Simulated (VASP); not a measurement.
## Te2Mo: excitons from the Bethe-Salpeter equation

What does the electron-hole attraction do to the spectrum of Te2Mo? The cell has space group P6_3/mmc. The start is a cell from a database of measured crystal structures.

Program: VASP 6.6.1. Level of theory: PBE, no spin polarisation; plane waves and PAW (Te_GW, Mo_sv_GW), in the first sound run; inputs show where later runs differ. Results are calculated unless marked as measured.

This is a report of a sequence of runs, with most program output left out.

## (1) Set-up

It takes space group P6_3/mmc (No. 194, hexagonal). The conventional cell has a = 3.518 Å, b = 3.518 Å, c = 13.974 Å, α = 90.00°, β = 90.00°, γ = 120.00°. Te has 3 Mo at 2.72 Å nearest. Nearest to Mo lie 6 Te at 2.72 Å. Farther neighbours and most contacts between anions are not listed.

## (2) Ground state

The orbitals come from a self-consistent PBE run with a tight EDIFF and a narrow smearing. KPOINTS_OPT adds the bands along a path, which shows whether the mesh holds the band edges.

INCAR

```
SYSTEM = Te2Mo
PREC = Accurate
ENCUT = 370
EDIFF = 1E-08
NELM = 100
ISMEAR = 0
SIGMA = 0.01
LREAL = .FALSE.
ALGO = Normal
GGA = PE
NBANDS = 32
LASPH = .TRUE.
LORBIT = 11
LWAVE = .TRUE.
LCHARG = .FALSE.
KPAR = 8
```

POSCAR

```
Te2Mo
1.0
    3.5182000000      0.0000000000      0.0000000000
   -1.7591000000      3.0468505756      0.0000000000
    0.0000000000      0.0000000000     13.9736000000
Te Mo
4 2
Direct
    0.3333333333      0.6666666667      0.6210000000
    0.6666666667      0.3333333333      0.1210000000
    0.3333333333      0.6666666667      0.8790000000
    0.6666666667      0.3333333333      0.3790000000
    0.3333333333      0.6666666667      0.2500000000
    0.6666666667      0.3333333333      0.7500000000
```

KPOINTS

```
Automatic mesh
0
Gamma
6 6 2
0 0 0
```

KPOINTS_OPT

```
Line mode
12
Line-mode
Reciprocal
  0.00000000   0.00000000   0.00000000 GAMMA
  0.50000000   0.00000000   0.00000000 M

  0.50000000   0.00000000   0.00000000 M
  0.33333333   0.33333333   0.00000000 K

  0.33333333   0.33333333   0.00000000 K
  0.00000000   0.00000000   0.00000000 GAMMA

  0.00000000   0.00000000   0.00000000 GAMMA
  0.00000000   0.00000000   0.50000000 A

  0.00000000   0.00000000   0.50000000 A
  0.50000000   0.00000000   0.50000000 L

  0.50000000   0.00000000   0.50000000 L
  0.33333333   0.33333333   0.50000000 H

  0.33333333   0.33333333   0.50000000 H
  0.00000000   0.00000000   0.50000000 A

  0.50000000   0.00000000   0.50000000 L
  0.50000000   0.00000000   0.00000000 M

  0.33333333   0.33333333   0.00000000 K
  0.33333333   0.33333333   0.50000000 H
```

The projector-augmented-wave data sets are Te_GW and Mo_sv_GW (PBE family, release 64).

Launch:

```console
$ mpirun -np 8 vasp_std
```

It took 62 s on 8 MPI ranks of Intel Xeon Platinum 8259CL at 2.50GHz (Skylake/Cascade Lake), shared host; peak memory 2.4 GiB.

Numbers from this step:

```
free energy (TOTEN)               : -37.58 eV
Fermi energy                      : 8.192 eV
pressure                          : 2.590 GPa
least gap on mesh and path        : 0.7319 eV
least direct gap on mesh and path : 1.039 eV
```

The highest empty bands on the path are converged less tightly, to about 0.1 eV. Electronic bands along the path, in eV, zero at the valence-band top; v1 is the highest filled band, c1 the lowest empty one:

| point | v4 | v3 | v2 | v1 | c1 | c2 | c3 | c4 |
| --- | --- | --- | --- | --- | --- | --- | --- | --- |
| Γ | -1.02 | -1.02 | -0.32 | 0.00 | 2.90 | 2.91 | 3.03 | 3.09 |
| 0.55 of the way | -1.14 | -1.05 | -0.99 | -0.98 | 1.12 | 1.74 | 1.75 | 1.97 |
| M | -1.02 | -0.96 | -0.61 | -0.32 | 1.26 | 1.32 | 1.45 | 1.79 |
| 0.45 of the way | -1.94 | -1.63 | -0.53 | -0.28 | 1.20 | 1.34 | 1.68 | 1.92 |
| K | -1.83 | -1.83 | -0.31 | -0.07 | 0.97 | 0.97 | 1.16 | 2.17 |
| 0.55 of the way | -1.08 | -0.90 | -0.72 | -0.66 | 0.96 | 1.61 | 1.68 | 1.68 |
| Γ | -1.02 | -1.02 | -0.32 | 0.00 | 2.90 | 2.90 | 3.03 | 3.05 |
| 0.45 of the way | -1.03 | -1.03 | -0.22 | -0.01 | 2.91 | 2.91 | 2.99 | 2.99 |
| A | -1.04 | -1.04 | -0.08 | -0.08 | 2.94 | 2.94 | 2.94 | 2.98 |
| 0.45 of the way | -1.28 | -1.28 | -0.76 | -0.76 | 1.55 | 1.55 | 2.13 | 2.13 |
| L | -0.97 | -0.97 | -0.47 | -0.47 | 1.29 | 1.29 | 1.64 | 1.64 |
| 0.55 of the way | -1.89 | -1.89 | -0.38 | -0.38 | 1.24 | 1.24 | 1.83 | 1.83 |
| H | -1.99 | -1.99 | -0.22 | -0.22 | 0.97 | 0.97 | 1.62 | 1.62 |
| 0.45 of the way | -1.15 | -1.15 | -0.69 | -0.69 | 1.04 | 1.04 | 1.65 | 1.65 |
| A | -1.04 | -1.04 | -0.08 | -0.08 | 2.94 | 2.94 | 2.94 | 2.96 |
| jump to L | -0.97 | -0.97 | -0.47 | -0.47 | 1.29 | 1.29 | 1.64 | 1.64 |
| 0.55 of the way | -1.00 | -0.96 | -0.57 | -0.36 | 1.27 | 1.31 | 1.50 | 1.75 |
| M | -1.02 | -0.96 | -0.61 | -0.32 | 1.26 | 1.32 | 1.45 | 1.79 |
| jump to K | -1.83 | -1.83 | -0.31 | -0.07 | 0.97 | 0.97 | 1.16 | 2.17 |
| 0.55 of the way | -1.91 | -1.91 | -0.28 | -0.13 | 0.97 | 0.97 | 1.32 | 1.96 |
| H | -1.99 | -1.99 | -0.22 | -0.22 | 0.97 | 0.97 | 1.62 | 1.62 |

Of the projections kept (Te, Mo), the largest for each band there; the rest of the weight can lie on other orbitals:

| point | v4 | v3 | v2 | v1 | c1 | c2 | c3 | c4 |
| --- | --- | --- | --- | --- | --- | --- | --- | --- |
| Γ | Mo 0.69 | Mo 0.69 | Te 0.96 | Mo 0.69 | Te 0.79 | Te 0.79 | Te 0.81 | Te 0.80 |
| M | Mo 0.53 | Mo 0.69 | Te 0.87 | Te 0.83 | Mo 0.93 | Mo 0.89 | Mo 0.89 | Mo 0.89 |
| K | Te 0.67 | Te 0.67 | Mo 0.84 | Mo 0.80 | Mo 0.91 | Mo 0.91 | Mo 0.70 | Mo 0.67 |
| Γ | Mo 0.69 | Mo 0.69 | Te 0.96 | Mo 0.69 | Te 0.79 | Te 0.79 | Te 0.81 | Te 0.81 |
| A | Mo 0.68 | Mo 0.68 | Mo 0.54 | Mo 0.54 | Te 0.79 | Te 0.79 | Te 0.79 | Te 0.80 |
| L | Mo 0.61 | Mo 0.61 | Te 0.85 | Te 0.85 | Mo 0.92 | Mo 0.92 | Mo 0.89 | Mo 0.89 |

The cell has a gap of 0.732 eV on mesh and path and a pressure of +2.6 GPa, which holds the misfit of the given cell and coordinates with this functional, and any error of cutoff, mesh and data sets. Spin-orbit coupling is left out, which can shift or reorder these edges. Forces of up to 0.17 eV/Å remain in these settings.

## (3) Empty bands

ALGO = Exact makes the empty bands from the converged ground state in one step. LOPTICS writes the k-derivatives of the orbitals (WAVEDER), which give the long-wavelength limit of the screening.

INCAR

```
SYSTEM = Te2Mo
PREC = Accurate
ENCUT = 370
ISMEAR = 0
SIGMA = 0.01
LREAL = .FALSE.
GGA = PE
NBANDS = 344
LASPH = .TRUE.
ALGO = Exact
NELM = 1
LWAVE = .TRUE.
LCHARG = .FALSE.
LOPTICS = .TRUE.
NEDOS = 1000
CSHIFT = 0.1
```

POSCAR is that of step 2.

KPOINTS is that of step 2.

Launch:

```console
$ mpirun -np 8 vasp_std
```

The job ended after 67 s (8 MPI ranks; peak memory 3.4 GiB; 8 min of CPU time).

The gap is read at the computed k points alone, so it is an upper bound if they miss the band edges.

A gap read on the k-mesh alone can miss the band edges.

This step gave:

```
gap on the k-mesh              : 0.8207 eV
least direct gap on the k-mesh : 1.039 eV
```

WAVECAR now holds 344 bands for 52 electrons. Its independent-particle dielectric tensor has xx, yy, zz = 21.4, 21.4, 14.5 on this mesh, which isn't tested for convergence in mesh or bands and lacks local fields.

## (4) G0W0

This step: G0W0 on PBE, no spin polarisation; plane waves and PAW (Te_GW, Mo_sv_GW) (VASP 6.6.1).

One pass of GW corrects the levels to first order, with G and W from the starting orbitals. LWAVE keeps the quasiparticle levels in WAVECAR, and the W files hold the screened interaction for the next step.

INCAR

```
SYSTEM = Te2Mo
PREC = Accurate
ENCUT = 370
ISMEAR = 0
SIGMA = 0.01
LREAL = .FALSE.
GGA = PE
NBANDS = 344
LASPH = .TRUE.
ALGO = EVGW0
NELMGW = 1
ENCUTGW = 100
NOMEGA = 48
PRECFOCK = Fast
NBANDSGW = 40
LWAVE = .TRUE.
LCHARG = .FALSE.
```

POSCAR is that of step 3.

KPOINTS is that of step 3.

Launch:

```console
$ mpirun -np 8 vasp_std
```

The job ended after 21 min (8 MPI ranks; peak memory 4 GiB; 2.5 h of CPU time).

Numbers from this step:

| Property | Result |
| --- | --- |
| quasiparticle gap on the mesh | 1.100 eV |
| smallest direct quasiparticle gap on the mesh | 1.454 eV |
| gap of the starting orbitals on the mesh | 0.8207 eV |

GW takes the gap from 0.821 to 1.100 eV. The mesh misses a band edge: at the starting level the path gave a gap 0.09 eV smaller. Spin-orbit coupling is left out. The value holds for 344 bands, ENCUTGW = 100 eV and this mesh, and isn't shown to be converged in them. VASP warns that the automatic setting of its frequency mesh failed and advises more k points, so the value is in doubt.

## (5) BSE, Tamm-Dancoff

This step: BSE on G0W0 on PBE, no spin polarisation; plane waves and PAW (Te_GW, Mo_sv_GW) (VASP 6.6.1).

The Bethe-Salpeter equation adds the screened attraction of electron and hole to the quasiparticle pairs; ANTIRES = 0 leaves out the coupling to antiresonant pairs.

INCAR

```
SYSTEM = Te2Mo
PREC = Accurate
ENCUT = 370
ISMEAR = 0
SIGMA = 0.01
LREAL = .FALSE.
GGA = PE
NBANDS = 344
LASPH = .TRUE.
ALGO = BSE
NBANDSO = 4
NBANDSV = 4
OMEGAMAX = 25
NEDOS = 1000
CSHIFT = 0.1
PRECFOCK = Fast
LWAVE = .FALSE.
LCHARG = .FALSE.
ENCUTGW = 100
ANTIRES = 0
```

POSCAR is that of step 4.

KPOINTS is that of step 4.

Launch:

```console
$ mpirun -np 8 vasp_std
```

Wall time 14 s (8 MPI ranks); peak memory 3.9 GiB.

This step gave:

| Quantity | Value |
| --- | --- |
| lowest excitation | 1.318 eV |

The imaginary dielectric function has structure finer than the step of the table below, so its rows give means over 1 eV, whole bins alone (the curve runs from 0 to 25 eV). Peaks (eV: height): xx 2.1: 17.6, 2.8: 26.5; zz 1.4: 2.63, 2.2: 10.7, 2.4: 8.26, 3.4: 5.94, 3.9: 8.39.

From 4 filled and 4 empty bands alone, without any pair above OMEGAMAX = 25 eV, so strength is missing wherever others contribute; lines are broadened by CSHIFT, which also makes the tail under the first line. Table of imaginary dielectric function by photon energy; means over each step:

| photon energy (eV) | xx | zz |
| --- | --- | --- |
| 1 | 3.65 | 0.736 |
| 2 | 12.0 | 4.42 |
| 3 | 15.6 | 5.24 |
| 4 | 4.39 | 3.95 |
| 5 | 0.407 | 0.209 |
| 6 | 0.110 | 0.0578 |
| 7 | 0.0558 | 0.0277 |
| 8 | 0.0328 | 0.0160 |
| 9 | 0.0214 | 0.0103 |
| 10 | 0.0149 | 0.00705 |
| 11 | 0.0108 | 0.00507 |
| 12 | 0.00808 | 0.00378 |
| 13 | 0.00624 | 0.00290 |
| 14 | 0.00491 | 0.00228 |
| 15 | 0.00395 | 0.00183 |
| 16 | 0.00323 | 0.00149 |
| 17 | 0.00266 | 0.00123 |
| 18 | 0.00223 | 0.00103 |

Some of the lowest 40 states alone, with states under 2.5 meV apart joined, scaled to the strongest line shown. Exciton lines, with heights relative to the strongest:

| position (eV) | lines merged | oscillator strength |
| --- | --- | --- |
| 1.318 | 4 | 100 |
| 1.351 | 1 | 0.0 |
| 1.357 | 1 | 14 |
| 1.501 | 4 | 58 |
| 1.531 | 4 | 0.0 |
| 1.641 | 1 | 0.0 |
| 1.649 | 4 | 5.5 |
| 1.669 | 1 | 0.0 |
| 1.701 | 5 | 41 |
| 1.714 | 1 | 0.0 |
| 1.753 | 6 | 19 |
| 1.765 | 4 | 2.2 |
| 1.775 | 1 | 0.0 |
| 1.781 | 1 | 0.0 |

The lowest excitation lies at 1.318 eV, -135 meV against the direct gap of these orbitals, a distance that this coarse mesh makes far too large. Peak heights aren't converged with the mesh, least of all at the onset.

## (6) Without the electron-hole attraction

This step: BSE on G0W0 on PBE, without the electron-hole attraction, no spin polarisation; plane waves and PAW (Te_GW, Mo_sv_GW) (VASP 6.6.1).

LADDER = .FALSE. removes the attraction and keeps the local fields, which shows what the attraction does.

INCAR: that of step 5 with these lines changed.

```diff
@@ -20 +20,2 @@
 ANTIRES = 0
+LADDER = .FALSE.
```

POSCAR is that of step 5.

KPOINTS is that of step 5.

Launch:

```console
$ mpirun -np 8 vasp_std
```

Elapsed: 9.6 s, on 8 MPI ranks; peak memory 2.9 GiB.

Numbers from this step:

```
lowest excitation : 1.460 eV
```

The imaginary dielectric function has structure finer than the step of the table below, so its rows give means over 0.5 eV, whole bins alone (the curve runs from 0 to 25 eV). Peaks (eV: height): xx 2.30: 17.2, 3.25: 25.5; zz 1.50: 2.35, 2.30: 9.55, 2.63: 7.60, 3.55: 6.03, 4.05: 7.11.

From 4 filled and 4 empty bands alone, without any pair above OMEGAMAX = 25 eV, so strength is missing wherever others contribute; lines are broadened by CSHIFT, which also makes the tail under the first line. Imaginary dielectric function against photon energy; means over each step:

| photon energy (eV) | xx | zz |
| --- | --- | --- |
| 0.5 | 0.182 | 0.0593 |
| 1.0 | 0.678 | 0.222 |
| 1.5 | 5.48 | 1.30 |
| 2.0 | 8.79 | 2.26 |
| 2.5 | 13.2 | 7.19 |
| 3.0 | 19.9 | 5.84 |
| 3.5 | 14.0 | 4.67 |
| 4.0 | 6.97 | 5.09 |
| 4.5 | 2.56 | 2.16 |
| 5.0 | 0.632 | 0.269 |
| 5.5 | 0.229 | 0.116 |
| 6.0 | 0.138 | 0.0671 |
| 6.5 | 0.0956 | 0.0440 |
| 7.0 | 0.0685 | 0.0311 |
| 7.5 | 0.0504 | 0.0230 |
| 8.0 | 0.0391 | 0.0177 |
| 8.5 | 0.0310 | 0.0140 |
| 9.0 | 0.0252 | 0.0112 |
| 9.5 | 0.0207 | 0.00919 |
| 10.0 | 0.0173 | 0.00765 |
| 10.5 | 0.0146 | 0.00646 |
| 11.0 | 0.0125 | 0.00549 |
| 11.5 | 0.0108 | 0.00472 |
| 12.0 | 0.00934 | 0.00408 |
| 12.5 | 0.00816 | 0.00356 |
| 13.0 | 0.00717 | 0.00314 |
| 13.5 | 0.00634 | 0.00276 |
| 14.0 | 0.00565 | 0.00244 |
| 14.5 | 0.00504 | 0.00218 |
| 15.0 | 0.00453 | 0.00197 |
| 15.5 | 0.00409 | 0.00177 |
| 16.0 | 0.00369 | 0.00158 |
| 16.5 | 0.00333 | 0.00145 |
| 17.0 | 0.00304 | 0.00132 |
| 17.5 | 0.00279 | 0.00120 |
| 18.0 | 0.00254 | 0.00110 |
| 18.5 | 0.00233 | 0.00100 |
| 19.0 | 0.00215 | 9.1e-4 |

The lowest excitation lies at 1.460 eV, +141 meV against the Tamm-Dancoff singlet. Peak heights aren't converged with the mesh, least of all at the onset.

## (7) Independent quasiparticles

This step: BSE on G0W0 on PBE, independent quasiparticles, no spin polarisation; plane waves and PAW (Te_GW, Mo_sv_GW) (VASP 6.6.1).

With LADDER and LHARTREE off the pairs don't interact at all, so the lowest line must equal the direct gap.

INCAR: that of step 6 with these lines changed.

```diff
@@ -21 +21,2 @@
 LADDER = .FALSE.
+LHARTREE = .FALSE.
```

POSCAR is that of step 6.

KPOINTS is that of step 6.

Launch:

```console
$ mpirun -np 8 vasp_std
```

The job ended after 4.4 s (8 MPI ranks; peak memory 2.9 GiB; 26 s of CPU time).

This step gave:

| Quantity | Value |
| --- | --- |
| lowest excitation | 1.454 eV |

The imaginary dielectric function has structure finer than the step of the table below, so its rows give means over 1 eV, whole bins alone (the curve runs from 0 to 25 eV). Peaks (eV: height): xx 2.3: 18.6, 3.2: 23.1, 4.1: 8.54; zz 1.5: 2.43, 2.3: 9.72, 2.6: 7.76, 2.8: 7.61, 3.6: 7.29, 4.0: 8.14.

From 4 filled and 4 empty bands alone, without any pair above OMEGAMAX = 25 eV, so strength is missing wherever others contribute; lines are broadened by CSHIFT, which also makes the tail under the first line. The imaginary dielectric function by photon energy; means over each step:

| photon energy (eV) | xx | zz |
| --- | --- | --- |
| 1 | 1.72 | 0.497 |
| 2 | 11.2 | 3.40 |
| 3 | 16.5 | 5.70 |
| 4 | 6.23 | 4.72 |
| 5 | 0.647 | 0.256 |
| 6 | 0.135 | 0.0641 |
| 7 | 0.0646 | 0.0301 |
| 8 | 0.0376 | 0.0172 |
| 9 | 0.0242 | 0.0110 |
| 10 | 0.0167 | 0.00748 |
| 11 | 0.0120 | 0.00537 |
| 12 | 0.00899 | 0.00400 |
| 13 | 0.00692 | 0.00307 |
| 14 | 0.00545 | 0.00241 |
| 15 | 0.00435 | 0.00192 |
| 16 | 0.00354 | 0.00157 |
| 17 | 0.00293 | 0.00129 |
| 18 | 0.00246 | 0.00108 |
| 19 | 0.00207 | 9.1e-4 |

The lowest excitation lies at 1.454 eV, +135 meV against the Tamm-Dancoff singlet. Peak heights aren't converged with the mesh, least of all at the onset.

## (8) Summary

This step: BSE on G0W0 on PBE; plane waves and PAW (VASP 6.6.1).

No new run; the numbers come from the runs before.

Cost is wall time times ranks on a shared host, for this step alone, without the steps before it. Excitations by level:

| level | first excitation (eV) | cost (core minutes) |
| --- | --- | --- |
| BSE, Tamm-Dancoff | 1.318 | 1.89 |
| without the electron-hole attraction | 1.46 | 1.28 |
| independent quasiparticles | 1.454 | 0.59 |

## (9) What came out

```
BSE, Tamm-Dancoff                    : lowest vertical excitation 1.318 eV; direct gap 1.454 eV
without the electron-hole attraction : lowest vertical excitation 1.460 eV; direct gap 1.454 eV
independent quasiparticles           : lowest vertical excitation 1.454 eV; direct gap 1.454 eV
```

**Reading.** The Bethe-Salpeter equation puts the lowest vertical singlet excitation at 1.318 eV, 0.14 eV below the direct gap of 1.454 eV; the states within 10 meV of it carry 100 % of the strength of the strongest such group among the lowest 40 states. The attraction moves the centre of weight of eps2 xx over the computed range by -0.32 eV against the run without the attraction, a shift that holds the same mesh error. The binding energy was not obtained: in a well-screened crystal the exciton spreads over many cells, and on this mesh its distance from the gap is set by the mesh and is far too large. On such a mesh the heights of single peaks aren't converged either. Bands, response cutoff and mesh of the GW step weren't tested in this session. Only vertical pairs enter; the least gap on the mesh is indirect, 1.100 eV, and its phonon-assisted absorption is absent. Only the bands set by NBANDSO and NBANDSV form pairs, and any pair above OMEGAMAX = 25 eV is dropped, so the spectrum is that of this window; the window can cut degenerate bands, and the ratio of directions in the curves is that of the window, not of the crystal. VASP warned in the GW step that its automatic frequency mesh may not suit quasiparticle energies. Spin-orbit coupling is left out; with Te and Mo in the cell it can split or shift band edges, by an amount that depends on which atoms form them and isn't tested here. The atoms weren't relaxed and carry forces of up to 0.17 eV/Å at PBE in the first static run, so the numbers belong to the given coordinates, and a relaxation would change them. Not tabulated here, as repeats of values shown or as unfit to read for their mesh, reference level or band range: eps2 curves (empty bands); eps1 curves and static values (BSE, empty bands, independent quasiparticles, without the electron-hole attraction); exciton binding energies (BSE); line lists of runs without attraction (independent quasiparticles, without the electron-hole attraction).

## Going back to the frequency grid

One thing was left open. The log of the run of step 4 says:

```text
 -----------------------------------------------------------------------------
|                                                                             |
|           W    W    AA    RRRRR   N    N  II  N    N   GGGG   !!!           |
|           W    W   A  A   R    R  NN   N  II  NN   N  G    G  !!!           |
|           W    W  A    A  R    R  N N  N  II  N N  N  G       !!!           |
|           W WW W  AAAAAA  RRRRR   N  N N  II  N  N N  G  GGG   !            |
|           WW  WW  A    A  R   R   N   NN  II  N   NN  G    G                |
|           W    W  A    A  R    R  N    N  II  N    N   GGGG   !!!           |
|                                                                             |
|     Automatic setting of frequency mesh for GW failed. Frequency mesh       |
|     properly not suitable for determining QP energies. Consider             |
|     increasing number of kpoints.                                           |
|                                                                             |
 -----------------------------------------------------------------------------
```

NOMEGA = 48 has to cover frequencies up to 202 eV, and near 10 eV its points are 0.77 eV apart. Its first step, 0.90 eV, is too large beside a starting gap of 0.82 eV. The warning suggests more k points, but the grid itself can be refined on the same mesh. Unless CSHIFT is set, fewer frequencies also mean a wider broadening of the response, and a wide broadening shifts the quasiparticle levels.

The rerun takes more frequencies, sets the end of the grid's dense part (OMEGAMAX), and fixes CSHIFT so that grid and broadening can be tested one at a time. After a fresh ground state and empty bands, the GW step runs with these changes:

```diff
-NOMEGA = 48
+NOMEGA = 384
+MAXMEM = 1400
+OMEGAMAX = 30
+CSHIFT = 0.2
```

MAXMEM only caps each rank's memory. Started by `mpirun -np 8 vasp_std`, it gives these band edges in OUTCAR:

```text
 k-point   1 :       0.0000    0.0000    0.0000
  band No.  KS-energies  QP-energies   sigma(KS)   V_xc(KS)     V^pw_x(r,r')   Z            occupation Imag(sigma)
    ...
     26       8.1244       8.2803     -15.1144     -15.3304     -15.6233       0.7221       2.0000       0.0172
    ...
 k-point   5 :       0.1667    0.1667    0.0000
  band No.  KS-energies  QP-energies   sigma(KS)   V_xc(KS)     V^pw_x(r,r')   Z            occupation Imag(sigma)
    ...
     27       8.9451       9.2478     -13.4012     -13.8139     -10.0852       0.7332       0.0000      -0.0403
```

One finer run alone wouldn't show convergence, so it is part of a series:

| run | NOMEGA | OMEGAMAX (eV) | CSHIFT (eV) | spacing near 10 eV (eV) | grid warning | gap (eV) | wall time |
| --- | --- | --- | --- | --- | --- | --- | --- |
| first run | 48 | default | default | 0.77 | yes | 1.100 | 21 min |
| the same again | 48 | default | default | 0.77 | yes | 1.100 | 21 min |
| test | 192 | 30 | 0.4 | 0.30 | no | 0.980 | 22 min |
| test | 192 | 30 | 0.2 | 0.30 | no | 0.966 | 22 min |
| rerun | 384 | 30 | 0.2 | 0.15 | no | 0.967 | 21 min |

Doubling the grid from 192 to 384 points moves the gap by 2 meV, and the warning is gone. Halving the broadening from 0.4 to 0.2 eV moves it by 15 meV. So the frequency integration is now good to about 0.02 eV. Differences are taken before rounding. The first run was on 8 MPI ranks of Intel Xeon Platinum 8259CL at 2.50GHz (Skylake/Cascade Lake), shared host. The new runs used another build of VASP 6.6.1, on 8 MPI ranks of AMD EPYC (Zen 4) in a virtual machine, shared host.

The Bethe-Salpeter steps read the quasiparticle levels and the screening, so they were run again on the new ones:

| step | lowest excitation, first (eV) | rerun (eV) | below the direct gap, first (eV) | below it, rerun (eV) | wall time |
| --- | --- | --- | --- | --- | --- |
| BSE, Tamm-Dancoff | 1.318 | 1.210 | 0.135 | 0.106 | 14 s → 17 s |
| without the electron-hole attraction | 1.460 | 1.322 | -0.006 | -0.006 | 9.6 s → 12 s |
| independent quasiparticles | 1.454 | 1.316 | 0.000 | 0.000 | 4.4 s → 5 s |

The quasiparticle gap on this mesh is 0.97 eV, not 1.10 eV: the first grid put it 0.13 eV (14 %) too high. The GW correction to the starting gap is +0.15 eV in place of +0.28 eV. The smallest direct gap goes from 1.45 to 1.32 eV. Anything else that rests on VASP's first quasiparticle levels still carries the first grid's error. The reruns keep the bands, response cutoff and k mesh of the first, so they say nothing about convergence in those.

[Lines on the potential files, build, host, timing and source positions are cut from VASP's logs without a mark.]

[Logs are printed without paths, hosts, clocks, repeated set-up lines and the standing remarks that a program may print on its own settings, such as how far it seeks lower states.]

[Hosts, paths, dates, database ids (printed as entryN), source tags and the programs' standing remarks are cut or masked in the printed files.]

[Pressures printed for these runs are not shown converged in the cutoff: they can be off by several GPa and have the wrong sign.]
